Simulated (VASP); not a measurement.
# Co2TeS with RPBE: from relaxation to properties, part 2 of 2

Aim: relax Co2TeS, then compute properties on the relaxed cell. The cell is invented: it takes the structure of a Materials Project entry for Mg2TeS (space group 160 there), with some of its atoms replaced by other elements, volume scaled by an estimate. It may not be a known or stable phase.

VASP 6.6.1; RPBE, spin-polarised from a ferromagnetic start; plane waves and PAW (Te, Co, S); invented cell.

Still holding for the runs below: The magnetic state follows from one typed start and may not be the lowest.

So far. Step 4 (Density, ELF and potential (RPBE)): In this run the pressure is -0.08 GPa, small enough to go on. Step 5 (Band structure (RPBE)): There is no gap at this level. The relaxed cell has a = 3.757, c = 17.932 Å (conventional setting).

### Step 6. Total and projected DOS (RPBE)

Here the states are counted by energy and projected on the atoms. The mesh is finer than in the run before.

INCAR

```
SYSTEM = Co2TeS
PREC = Accurate
ENCUT = 400
EDIFF = 1E-06
NELM = 100
ISMEAR = -5
SIGMA = 0.05
LREAL = .FALSE.
ALGO = Normal
GGA = RP
NBANDS = 31
ISPIN = 2
MAGMOM = -0.026 0.566 0.481 0.041
LMAXMIX = 4
LORBIT = 11
LWAVE = .FALSE.
LCHARG = .FALSE.
KPAR = 2
NEDOS = 2001
```

POSCAR

```
Co2TeS
1.0
    1.8784615242      1.0845302393      5.9772850919
   -1.8784615242      1.0845302393      5.9772850919
    0.0000000000     -2.1690604786      5.9772850919
Te Co S
1 2 1
Direct
    0.8809363647      0.8809363647      0.8809363647
    0.0239557777      0.0239557777      0.0239557777
    0.4817333976      0.4817333976      0.4817333976
    0.3633771300      0.3633771300      0.3633771300
```

KPOINTS

```
Automatic mesh
0
Gamma
10 10 10
0 0 0
```

The projector-augmented-wave data sets are Te, Co and S (PBE family, release 64).

Run with:

```
$ mpirun -np 2 vasp_std
```

It took 14 min on 2 MPI ranks of AMD EPYC 7R43, shared host; peak memory 0.92 GiB.

With tetrahedra the forces and stress of a metal are not exact derivatives of the energy.

Numbers from this step:

| Quantity | Value |
| --- | --- |
| SCF cycles | 20 |
| irreducible k-points | 116 |
| Fermi energy | 7.502 eV |
| pressure | 0.04170 GPa |
| moment of the cell, from the last line of the log | 1.234 μB |
| DOS at the Fermi level | 2.783 states/eV/cell |

Spin moment in the PAW sphere by atom:

| atom | spin moment in the PAW sphere (μB) |
| --- | --- |
| Te1 | -0.031 |
| Co2 | 0.699 |
| Co3 | 0.504 |
| S4 | 0.049 |

The density of states has structure finer than the step of the table below, so its rows give means over 0.5 eV, whole bins alone (the curve runs from -12.0 to 4.97 eV). Peaks (eV: height): total up -1.66: 7.46, -1.43: 6.01, -1.27: 7.22, -1.18: 6.57; total down -1.63: 5.95, -1.18: 6.53, -0.84: 8.24, 0.26: 5.33; Co d up -1.66: 6.46, -1.43: 5.26, -1.27: 6.37, -1.18: 5.72; Co d down -1.63: 4.66, -1.18: 5.54, -0.90: 4.46, -0.84: 7.43; Te p up -4.00: 0.395, -3.63: 0.774, -3.44: 0.648, -2.96: 0.710.

States under -12.0 eV and over 5.0 eV are left out. Density of states against energy, zero at the Fermi level; means over each step; 7 of 11 lines; values in states/eV/cell:

| energy (eV) | total up | total down | Co d up | Co d down | Te p up | Te p down | S p up |
| --- | --- | --- | --- | --- | --- | --- | --- |
| -11.5 | 1.24 | 1.18 | 0.0373 | 0.0332 | 0.00189 | 0.00175 | 0.00266 |
| -11.0 | 0.00330 | 0 | 1.1e-4 | 0 | 1.2e-6 | 0 | 5.8e-6 |
| -10.5 | 0 | 0 | 0 | 0 | 0 | 0 | 0 |
| -10.0 | 0 | 0 | 0 | 0 | 0 | 0 | 0 |
| -9.5 | 0 | 0 | 0 | 0 | 0 | 0 | 0 |
| -9.0 | 0 | 0 | 0 | 0 | 0 | 0 | 0 |
| -8.5 | 0 | 0 | 0 | 0 | 0 | 0 | 0 |
| -8.0 | 0 | 0 | 0 | 0 | 0 | 0 | 0 |
| -7.5 | 0 | 0 | 0 | 0 | 0 | 0 | 0 |
| -7.0 | 0 | 0 | 0 | 0 | 0 | 0 | 0 |
| -6.5 | 0.146 | 0.0754 | 0.00839 | 0.00310 | 0.00907 | 0.00540 | 0.0398 |
| -6.0 | 2.16 | 1.77 | 0.245 | 0.156 | 0.157 | 0.130 | 0.574 |
| -5.5 | 1.42 | 1.53 | 0.261 | 0.208 | 0.139 | 0.184 | 0.339 |
| -5.0 | 1.51 | 1.06 | 0.413 | 0.212 | 0.0620 | 0.0666 | 0.476 |
| -4.5 | 1.43 | 2.00 | 0.346 | 0.466 | 0.122 | 0.108 | 0.393 |
| -4.0 | 1.24 | 1.25 | 0.360 | 0.289 | 0.253 | 0.253 | 0.129 |
| -3.5 | 2.32 | 1.71 | 0.947 | 0.561 | 0.519 | 0.404 | 0.142 |
| -3.0 | 1.73 | 1.56 | 0.908 | 0.603 | 0.385 | 0.406 | 0.0287 |
| -2.5 | 0.0489 | 0.925 | 0.0415 | 0.451 | 7.8e-5 | 0.240 | 4.0e-4 |
| -2.0 | 4.12 | 0 | 3.40 | 0 | 0.0414 | 0 | 0.0195 |
| -1.5 | 5.22 | 4.01 | 4.50 | 3.23 | 0.0596 | 0.0321 | 0.0211 |
| -1.0 | 3.05 | 5.30 | 2.52 | 4.54 | 0.0491 | 0.0591 | 0.0542 |
| -0.5 | 2.10 | 2.48 | 1.53 | 2.05 | 0.0519 | 0.0386 | 0.123 |
| 0.0 | 1.75 | 1.65 | 1.14 | 1.26 | 0.0969 | 0.0332 | 0.126 |
| 0.5 | 1.44 | 2.29 | 0.785 | 1.62 | 0.184 | 0.0936 | 0.0983 |
| 1.0 | 1.84 | 1.79 | 0.914 | 1.06 | 0.289 | 0.205 | 0.167 |
| 1.5 | 0.610 | 1.60 | 0.266 | 0.863 | 0.126 | 0.220 | 0.0634 |
| 2.0 | 0.151 | 0.435 | 0.0627 | 0.212 | 0.0378 | 0.0796 | 0.0158 |
| 2.5 | 2.4e-4 | 0.0670 | 9.8e-5 | 0.0325 | 6.5e-5 | 0.0130 | 2.6e-5 |
| 3.0 | 0 | 0 | 0 | 0 | 0 | 0 | 0 |
| 3.5 | 0.0486 | 0.00126 | 0.0100 | 3.1e-4 | 6.7e-4 | 1.1e-5 | 0.00105 |
| 4.0 | 0.437 | 0.341 | 0.0732 | 0.0684 | 0.00888 | 0.00606 | 0.0155 |
| 4.5 | 0.925 | 0.745 | 0.124 | 0.119 | 0.0240 | 0.0190 | 0.0417 |

The finer mesh and the other smearing move the Fermi level by +0.01 eV from the 7×7×7 run, a small shift, which tests the Fermi level alone. Of the states within 0.3 eV of the Fermi level, the largest shares in the PAW spheres are Co d 71 % and S p 6 %. The rest lies in smaller channels or between the spheres.

### Step 7. Field gradients at the nuclei (RPBE)

Field gradients probe how far the charge around each nucleus departs from cubic symmetry; LASPH keeps the non-spherical terms inside the spheres.

INCAR

```
SYSTEM = Co2TeS
PREC = Accurate
ENCUT = 400
EDIFF = 1E-07
NELM = 100
ISMEAR = -1
SIGMA = 0.05
LREAL = .FALSE.
ALGO = Normal
GGA = RP
NBANDS = 23
ISPIN = 2
MAGMOM = -0.026 0.566 0.481 0.041
LMAXMIX = 4
LORBIT = 11
LWAVE = .FALSE.
LCHARG = .FALSE.
KPAR = 2
LEFG = .TRUE.
LASPH = .TRUE.
```

POSCAR is that of step 6.

KPOINTS

```
Automatic mesh
0
Gamma
7 7 7
0 0 0
```

Run with:

```
$ mpirun -np 2 vasp_std
```

Elapsed: 94 s, on 2 MPI ranks; peak memory 0.64 GiB.

The run was stopped at its time limit, by a STOPCAR file.

More ranks or a longer limit would be the way on.

### Step 8. Summary of results

| Property | Result |
| --- | --- |
| relaxed volume | 18.27 Å³/atom |
| relaxed conventional cell a, b, c | 3.757, 3.757, 17.932 Å; angles 90.0, 90.0, 120.0° |
| space group after relaxing, within 0.02 Å | R3m (No. 160) |
| moment of the cell (10×10×10 mesh) | 1.23 μB |
| largest site moment (10×10×10 mesh) | 0.699 μB on Co2 |
| band gap | none, a metal |
| DOS at the Fermi level | 2.78 states/eV/cell |

What this shows: With RPBE, Co2TeS relaxes to 18.27 Å³/atom in space group R3m, comes out as a metal and keeps moments of up to 0.699 μB (10×10×10 mesh). Not obtained: field gradients at the nuclei (RPBE), because the run hit its time limit. Band structure (RPBE), spin up: Of the bands kept, 4 cross the Fermi level on this path. Band structure (RPBE), spin down: Of the bands kept, 2 cross the Fermi level on this path. Spin-orbit coupling is left out, and with elements this heavy it would split and shift bands near the Fermi level. The k-sampling is coarse for a metal, so the Fermi level, moments, pressures and the shape of the cell carry errors. Only the typed magnetic starts were tried, so the magnetic ground state may differ and with it the other results. No search among competing phases was made. All values are for a static lattice at zero temperature.

### Rerun: LASPH was left off

The input of the density-of-states run in step 6 doesn't set LASPH, which is off by default. Inside the PAW spheres, exchange and correlation then miss part of what the density's non-spherical shape contributes. That usually matters most for d and f shells, such as those of Co, and VASP doesn't warn of it.

The rerun turns LASPH on. Its thresholds are tighter too, and the first input is also run with tightened thresholds, to tell their effect from the setting's. Changes to INCAR:

```diff
-EDIFF = 1E-06
+EDIFF = 1E-08
-NELM = 100
+NELM = 300
-KPAR = 2
+KPAR = 4
+LASPH = .TRUE.
```

KPAR shares the k points among the ranks. The runs of the test:

| run | LASPH | pressure (GPa) | moment of the cell (μB) | largest atomic moment (μB) | wall time |
| --- | --- | --- | --- | --- | --- |
| first run | off | 0.04 | 1.234 | 0.699 | 14 min |
| tighter thresholds | off | 0.05 | 1.236 | 0.702 | 4.1 min |
| rerun | on | 0.12 | 1.229 | 0.648 | 3.7 min |

The first run was on 2 MPI ranks of AMD EPYC 7R43 (Zen 3), shared host. The new runs used another build of VASP 6.6.1, on 4 MPI ranks of AMD EPYC (Zen 4) in a virtual machine, shared host.

Other runs of this study shared this setting, and were rerun too:

| run | quantity | first | rerun | wall time, on various hosts |
| --- | --- | --- | --- | --- |
| RPBE cell relaxation | lattice constant a (Å) | 3.757 | 3.755 | 34 min (2 ranks) → 8.4 min (8 ranks) |
|  | lattice constant c (Å) | 17.932 | 17.959 |  |

The largest atomic moment goes from 0.699 to 0.648 μB (-7.3 %). These values supersede the first ones. Other numbers and conclusions above still rest on the first settings, and may be off too.

[Lines on the potential files, build, host, timing and source positions are cut from VASP's logs without a mark.]

[Logs are printed without paths, hosts, clocks, repeated set-up lines and the standing remarks that a program may print on its own settings, such as how far it seeks lower states.]

[Hosts, paths, dates, database ids (printed as entryN), source tags and the programs' standing remarks are cut or masked in the printed files.]
